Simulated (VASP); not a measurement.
# A VASP study of MgO (PBE + D3(BJ)): structure first, properties next, part 6 of 6

Aim: relax MgO with PBE + D3(BJ), compute its properties on that cell and hold them against experiment. The start is a cell from a database of measured crystal structures.

VASP 6.6.1, plane waves and PAW; the level of theory is named at each step.

So far, least gap on mesh and path (eV): step 4 (bands along the symmetry lines (PBE + D3(BJ)), PBE with D3(BJ)) 4.80; step 11 (bands along the symmetry lines (HSE06)) 6.54.

### Step 12. Band structure (TB-mBJ)

This step: TB-mBJ; plane waves and PAW (Mg, O) (VASP 6.6.1).

Levels along the symmetry lines show where the bands peak and cross; KPOINTS_OPT computes them in the converged potential. TB-mBJ is a local potential fitted to gaps: it costs far less than a hybrid but gives no energy.

Input file INCAR:

```
SYSTEM = MgO
PREC = Accurate
ENCUT = 520
EDIFF = 1E-06
NELM = 150
ISMEAR = 0
SIGMA = 0.05
LREAL = .FALSE.
ALGO = Normal
METAGGA = MBJ
LASPH = .TRUE.
NBANDS = 16
LORBIT = 11
LWAVE = .FALSE.
LCHARG = .FALSE.
KPAR = 2
```

Input file POSCAR:

```
MgO
1.0
    0.0000000000      2.1006853663      2.1006853663
    2.1006853663      0.0000000000      2.1006853663
    2.1006853663      2.1006853663      0.0000000000
Mg O
1 1
Direct
    0.0000000000      0.0000000000      0.0000000000
    0.5000000000      0.5000000000      0.5000000000
```

Input file KPOINTS:

```
Automatic mesh
0
Gamma
9 9 9
0 0 0
```

Input file KPOINTS_OPT:

```
Line mode
16
Line-mode
Reciprocal
  0.00000000   0.00000000   0.00000000 GAMMA
  0.50000000   0.00000000   0.50000000 X

  0.50000000   0.00000000   0.50000000 X
  0.50000000   0.25000000   0.75000000 W

  0.50000000   0.25000000   0.75000000 W
  0.37500000   0.37500000   0.75000000 K

  0.37500000   0.37500000   0.75000000 K
  0.00000000   0.00000000   0.00000000 GAMMA

  0.00000000   0.00000000   0.00000000 GAMMA
  0.50000000   0.50000000   0.50000000 L

  0.50000000   0.50000000   0.50000000 L
  0.62500000   0.25000000   0.62500000 U

  0.62500000   0.25000000   0.62500000 U
  0.50000000   0.25000000   0.75000000 W

  0.50000000   0.25000000   0.75000000 W
  0.50000000   0.50000000   0.50000000 L

  0.50000000   0.50000000   0.50000000 L
  0.37500000   0.37500000   0.75000000 K

  0.62500000   0.25000000   0.62500000 U
  0.50000000   0.00000000   0.50000000 X
```

Potentials, in the order of the species: Mg and O (PBE family, release 64).

Run with:

```
mpirun -np 2 vasp_std
```

The log of the run:

```text
[banner, memory and clock lines left out]
running    2 mpi-ranks, on    1 nodes
 distrk:  each k-point on    1 cores,    2 groups
 distr:  one band on    1 cores,    1 groups

 POSCAR found type information on POSCAR MgO
 POSCAR found :  2 types and       2 ions
|                                                                             |
|               ----> ADVICE to this user running VASP <----                  |
|                                                                             |
|     You enforced a specific xc type in the INCAR file but a different       |
|     [... a line on the potential file left out ...]
|     I HOPE YOU KNOW WHAT YOU ARE DOING!                                     |
|                                                                             |

 LDA part: xc-table for (None), standard interpolation
 POSCAR, INCAR and KPOINTS ok, starting setup
 FFT: planning ... GRIDC
 FFT: planning ... GRID_SOFT
 FFT: planning ... GRID
 WAVECAR not read
 entering main loop
       N       E                     dE             d eps       ncg     rms          rms(c)
DAV:   1     0.530391435455E+02    0.53039E+02   -0.41589E+03  1192   0.444E+02
DAV:   2     0.217160526329E+02   -0.31323E+02   -0.30474E+02  1488   0.122E+02
DAV:   3     0.210780992691E+02   -0.63795E+00   -0.63769E+00  1328   0.138E+01
DAV:   4     0.210768959316E+02   -0.12033E-02   -0.12033E-02  1456   0.672E-01
DAV:   5     0.210768928767E+02   -0.30549E-05   -0.30549E-05  1376   0.311E-02    0.778E+00
DAV:   6     0.225176546586E+02    0.14408E+01   -0.16887E+01  1200   0.250E+01    0.427E+00
DAV:   7     0.223171892797E+02   -0.20047E+00   -0.52578E+00  1216   0.800E+00    0.298E+00
DAV:   8     0.258031547528E+02    0.34860E+01   -0.93268E+00  1136   0.143E+01    0.548E+00
DAV:   9     0.250139507776E+02   -0.78920E+00   -0.14909E+01  1192   0.146E+01    0.132E+00
DAV:  10     0.258251630260E+02    0.81121E+00   -0.65846E+00  1200   0.829E+00    0.215E+00
DAV:  11     0.253804468294E+02   -0.44472E+00   -0.16641E+00  1216   0.411E+00    0.187E-01
DAV:  12     0.254819873621E+02    0.10154E+00   -0.49475E-01  1200   0.227E+00    0.830E-01
DAV:  13     0.254016569858E+02   -0.80330E-01   -0.88789E-02  1208   0.977E-01    0.302E-01
DAV:  14     0.253867346907E+02   -0.14922E-01   -0.22076E-02  1232   0.547E-01    0.358E-01
DAV:  15     0.253344135218E+02   -0.52321E-01   -0.16892E-03  1272   0.188E-01    0.241E-01
DAV:  16     0.252841983842E+02   -0.50215E-01   -0.18480E-03  1248   0.233E-01    0.180E-01
DAV:  17     0.252371557571E+02   -0.47043E-01   -0.51260E-04  1416   0.139E-01    0.139E-01
DAV:  18     0.251967292576E+02   -0.40426E-01   -0.44987E-04  1248   0.136E-01    0.888E-02
DAV:  19     0.251750486997E+02   -0.21681E-01   -0.25578E-04  1352   0.822E-02    0.810E-02
DAV:  20     0.251419826521E+02   -0.33066E-01   -0.29372E-04  1232   0.108E-01    0.299E-02
DAV:  21     0.251311434827E+02   -0.10839E-01   -0.28240E-04  1296   0.717E-02    0.370E-02
DAV:  22     0.251128749527E+02   -0.18269E-01   -0.11747E-04  1192   0.632E-02    0.236E-03
DAV:  23     0.251098204698E+02   -0.30545E-02   -0.12094E-04  1256   0.411E-02    0.125E-02
DAV:  24     0.251076932150E+02   -0.21273E-02   -0.17482E-05  1208   0.160E-02    0.529E-03
DAV:  25     0.251104110127E+02    0.27178E-02   -0.74028E-06  1224   0.108E-02    0.121E-02
DAV:  26     0.251101085682E+02   -0.30244E-03   -0.60672E-06  1240   0.881E-03    0.901E-03
DAV:  27     0.251093012832E+02   -0.80729E-03   -0.13476E-06  1192   0.541E-03    0.799E-03
DAV:  28     0.251045489576E+02   -0.47523E-02   -0.71809E-06  1192   0.162E-02    0.515E-04
DAV:  29     0.251043888564E+02   -0.16010E-03   -0.76997E-06  1256   0.107E-02    0.345E-03
DAV:  30     0.251030542655E+02   -0.13346E-02   -0.25781E-06   864   0.625E-03    0.312E-04
[...]
DAV:  35     0.251025990345E+02    0.76658E-04   -0.90812E-08   560   0.107E-03    0.192E-04
DAV:  36     0.251024893235E+02   -0.10971E-03   -0.26734E-08   560   0.579E-04    0.135E-04
DAV:  37     0.251025415648E+02    0.52241E-04   -0.11642E-08   560   0.364E-04    0.659E-05
DAV:  38     0.251025005947E+02   -0.40970E-04   -0.49080E-09   560   0.237E-04    0.702E-05
DAV:  39     0.251025093160E+02    0.87213E-05   -0.18531E-09   560   0.135E-04    0.882E-06
DAV:  40     0.251024942212E+02   -0.15095E-04   -0.49646E-10   560   0.792E-05    0.492E-05
DAV:  41     0.251025050853E+02    0.10864E-04   -0.27421E-10   560   0.576E-05    0.137E-05
DAV:  42     0.251025066762E+02    0.15910E-05   -0.13390E-10   560   0.425E-05    0.210E-05
DAV:  43     0.251025147277E+02    0.80514E-05   -0.29984E-11   560   0.297E-05    0.406E-06
DAV:  44     0.251025133438E+02   -0.13838E-05   -0.32823E-11   560   0.207E-05    0.131E-05
DAV:  45     0.251025169183E+02    0.35745E-05   -0.18150E-11   560   0.162E-05    0.307E-06
DAV:  46     0.251025173537E+02    0.43537E-06   -0.10100E-11   560   0.126E-05
   1 F= 0.25102517E+02 E0= 0.25102517E+02  d E =-.632653E-18
 Start KPOINTS_OPT (optional k-point list driver)
k-point batch [1-35\160]
       N       E                     dE             ncg
DAV:   1     0.613457193804E+03   -0.10307E+05     1208
DAV:   2    -0.482482428495E+03   -0.10959E+04     1496
DAV:   3    -0.504436245859E+03   -0.21954E+02     1432
DAV:   4    -0.504497583194E+03   -0.61337E-01     1472
DAV:   5    -0.504497829082E+03   -0.24589E-03     1392
DAV:   6    -0.504497830277E+03   -0.11945E-05     1440
DAV:   7    -0.504497830288E+03   -0.11351E-07     1096
[...]
k-point batch [141-160\160]
       N       E                     dE             ncg
DAV:   1     0.547889000099E+04   -0.75347E+04      680
DAV:   2     0.485710221021E+04   -0.62179E+03      896
DAV:   3     0.484587877394E+04   -0.11223E+02      832
DAV:   4     0.484584625364E+04   -0.32520E-01      800
DAV:   5     0.484584612573E+04   -0.12791E-03      816
DAV:   6     0.484584612517E+04   -0.56073E-06      816
```

Run time: 90 s. Hardware: 2 MPI ranks of AMD EPYC 7R43, shared host; peak memory 0.22 GiB.

Parts of OUTCAR (step 12):

```text
   NELECT =       8.0000    total number of electrons

 E-fermi :   4.0472

 k-point     1 :       0.0000    0.0000    0.0000
  band No.  band energies     occupation
      1     -14.5121      2.00000
      2       3.7606      2.00000
      3       3.7606      2.00000
      4       3.7607      2.00000
      5      10.6041      0.00000
      6      21.6908      0.00000
      7      21.6908      0.00000
      8      21.6908      0.00000
      9      26.3738      0.00000
    ...

  Total       23.5612088     23.5612088     23.5612088     -0.0000000     -0.0000000      0.0000000
  in kB     2036.0813476   2036.0813476   2036.0813476     -0.0000000     -0.0000000      0.0000000
  external PRESSURE =    2036.0813476 kB  Pullay stress =       0.0000000 kB

 POSITION                                       TOTAL-FORCE (eV/Angst)
 -----------------------------------------------------------------------------------
      0.00000      0.00000      0.00000         0.000000      0.000000      0.000000
      2.10069      2.10069      2.10069        -0.000000     -0.000000      0.000000
 -----------------------------------------------------------------------------------
    total drift:                               -0.000000     -0.000000      0.000000

  FREE ENERGIE OF THE ION-ELECTRON SYSTEM (eV)
  ---------------------------------------------------
  free  energy   TOTEN  =        25.1025173537 eV

  energy  without entropy=       25.1025173537  energy(sigma->0) =       25.10251735

[... 8 parts as in an earlier step ...]

[... 9 further parts left out ...]
```

This functional is a potential without an energy, so its energies, forces and stress mean nothing and are not read.

This step gave:

- SCF cycles: 46
- bands: 16
- irreducible k-points: 35
- Fermi energy: 4.047 eV
- least gap on mesh and path: 6.843 eV
- least direct gap on mesh and path: 6.843 eV

The electronic bands at the labelled points (eV, zero at the valence-band top; v1 is the highest filled band, c1 the lowest empty one):

| point | v3 | v2 | v1 | c1 | c2 |
| --- | --- | --- | --- | --- | --- |
| Γ | 0.00 | 0.00 | 0.00 | 6.84 | 17.93 |
| 0.53 of the way | -2.40 | -0.71 | -0.71 | 10.41 | 13.28 |
| X | -3.53 | -1.20 | -1.20 | 11.51 | 12.34 |
| 0.47 of the way | -3.30 | -1.59 | -1.35 | 12.23 | 13.11 |
| W | -2.53 | -2.53 | -1.53 | 13.99 | 13.99 |
| 0.47 of the way | -2.87 | -2.31 | -1.30 | 13.04 | 14.32 |
| K | -3.01 | -2.32 | -1.02 | 12.41 | 14.15 |
| 0.47 of the way | -2.65 | -1.13 | -0.41 | 10.53 | 14.27 |
| Γ | 0.00 | 0.00 | 0.00 | 6.84 | 17.93 |
| 0.53 of the way | -2.45 | -0.34 | -0.34 | 9.33 | 14.86 |
| L | -3.98 | -0.59 | -0.59 | 10.17 | 15.08 |
| 0.53 of the way | -3.51 | -1.58 | -0.78 | 11.64 | 14.68 |
| U | -3.01 | -2.32 | -1.02 | 12.41 | 14.15 |
| 0.53 of the way | -2.87 | -2.31 | -1.30 | 13.04 | 14.32 |
| W | -2.53 | -2.53 | -1.53 | 13.99 | 13.99 |
| 0.47 of the way | -3.37 | -1.75 | -0.92 | 12.09 | 14.55 |
| L | -3.98 | -0.59 | -0.59 | 10.17 | 15.08 |
| 0.47 of the way | -3.62 | -1.39 | -0.74 | 11.36 | 14.76 |
| K | -3.01 | -2.32 | -1.02 | 12.41 | 14.15 |
| jump to U | -3.01 | -2.32 | -1.02 | 12.41 | 14.15 |
| 0.47 of the way | -3.38 | -1.61 | -1.15 | 11.90 | 12.92 |
| X | -3.53 | -1.20 | -1.20 | 11.51 | 12.34 |

Of the projections kept (Mg, O), the largest for each band there; the rest of the weight can lie on other orbitals:

| point | v3 | v2 | v1 | c1 | c2 |
| --- | --- | --- | --- | --- | --- |
| Γ | O 0.98 | O 0.98 | O 0.98 | Mg 0.51 | Mg 1.00 |
| X | O 0.88 | O 0.94 | O 0.94 | Mg 1.00 | Mg 0.90 |
| W | O 0.90 | O 0.90 | O 0.92 | O 0.64 | O 0.64 |
| K | O 0.89 | O 0.90 | O 0.95 | Mg 0.69 | Mg 0.70 |
| Γ | O 0.98 | O 0.98 | O 0.98 | Mg 0.51 | Mg 1.00 |
| L | O 0.84 | O 0.97 | O 0.97 | Mg 0.64 | O 0.69 |

The electronic bands as a text plot (rows in eV, shown from -4.0 to 12.1 only):

```
   11.8 |      +++++       ++                        +     +   ++
   11.1 |     +                             +         +   +
   10.4 |    +               +          ++++           +++
    9.7 |                              +
    9.1 |   +                 +       +
    8.4 |                      +     +
    7.7 | ++                    +   +
    7.1 |+                       +++
    6.4 |
    5.7 |
    5.1 |
    4.4 |
    3.7 |
    3.1 |
    2.4 |
    1.7 |
    1.0 |
    0.4 |
   -0.3 |****               ***************             **
   -1.0 |  * ******     **** ** *   *      ******   **** ********
   -1.6 |   *      *****    *  *     *      **   *** *     *   *
   -2.3 |    *       *******  *       *       *******       ***
   -3.0 |     **    **********         *     ***** **       ***
   -3.6 |       ****                    *****        *******   **
         Γ       X    W  K        Γ      L     U  W     L   K|U X
```

The gap moves by +2.04 eV against PBE with D3(BJ).

### Step 13. Summary of results

- relaxed volume: 9.270 Å³/atom
- relaxed conventional cell a, b, c: 4.201, 4.201, 4.201 Å
- space group after relaxing, within 0.02 Å: Fm-3m (No. 225)
- band gap: 4.80 eV, direct
- gap among the points of the DOS mesh alone, an upper bound: 4.80 eV
- highest zone-centre mode: 402 cm⁻¹
- static dielectric constant from modes and Born charges, mean: 9.69
- LO mode by the Lyddane-Sachs-Teller relation: 708 cm⁻¹
- electronic dielectric constant, mean: 3.12
- strongest peak of ε2, mean over directions: 11.3 eV
- ε1 at zero frequency, no local fields, mean: 3.16
- shallowest level of the frozen cores: Mg1 2p, 39.1 eV deep
- band gap (HSE06): 6.54 eV, direct
- band gap (TB-mBJ): 6.84 eV, direct

With PBE + D3(BJ), MgO relaxes to 9.270 Å³/atom in space group Fm-3m (held by the symmetry of the run) and has a direct gap of 4.80 eV (6.54 eV with HSE06). Against the listed cell the volume lies -0.8 %. Dielectric tensor and Born charges (PBE + D3(BJ)): The electronic dielectric tensor with local fields is isotropic, 3.12. Dielectric tensor and Born charges (PBE + D3(BJ)): Mean Born effective charge: Mg1 1.97, O2 -1.97 e. Bands along the symmetry lines (HSE06): On this path the gap is direct, 6.54 eV, with the valence top at Γ and the conduction bottom at Γ. Band structure (TB-mBJ): The path shows a direct gap of 6.84 eV (valence top at Γ, conduction bottom at Γ). The other levels ran on the cell relaxed with PBE + D3(BJ), and without spin-orbit coupling unless named. Semilocal functionals usually underestimate gaps. Modes at Γ alone can't show that the crystal is stable at other wave vectors, and the LO-TO splitting is not included. No search among competing phases was made, and a listed structure need not be the one stable at ambient conditions. All values are for a static lattice at zero temperature.

Computed beside measured:

| quantity | measured | PBE with D3(BJ) | HSE06 | TB-mBJ |
| --- | --- | --- | --- | --- |
| lattice constant a (Å) | 4.212 | 4.201 (-0.3 %) | - | - |
| band gap (least gap) (eV) | 7.83 | 4.80 (-3.03 eV) | 6.54 (-1.29 eV) | 6.84 (-0.99 eV) |
| ε∞ (mean of the tensor) | 2.95 | 3.12 (+5.8 %) | - | - |
| infrared mode, TO phonon at Gamma (T1u) (cm⁻¹) | 396.5 | 402 (+1.5 %) | - | - |

Cost of the run behind each band gap, in core time: PBE with D3(BJ) 64 s, HSE06 23 min, TB-mBJ 3 min.

Measured values from arxiv:1901.10525 (2019), arxiv:0908.1581 (2009) and arxiv:0704.2267 (2007).

**Verdict.** The lattice constant a is off by -0.3 %: good agreement. For the band gap, of the levels listed nearest comes TB-mBJ (-0.99 eV, fair agreement) and farthest PBE with D3(BJ) (-3.03 eV, a clear miss). Zero-point and thermal motion shift the measured gap. The ε∞ is off by +5.8 %: good agreement. The infrared mode is off by +1.5 %: good agreement. The grades are ours: good and fair within 0.7 and 1.5 % for the lattice constant a, 7 and 18 % for the ε∞ and 3 and 7 % for the infrared mode. For lattice constants and infrared mode the calculation has a static lattice, without zero-point motion or thermal expansion (measured at up to 295 K).

[Lines on the potential files, build, host, timing and source positions are cut from VASP's logs without a mark.]

[Logs are printed without paths, hosts, clocks, repeated set-up lines and the standing remarks that a program may print on its own settings, such as how far it seeks lower states.]

[Hosts, paths, dates, database ids (printed as entryN), source tags and the programs' standing remarks are cut or masked in the printed files.]

[A measured line is paired with the nearest computed mode of its activity, which favours agreement.]
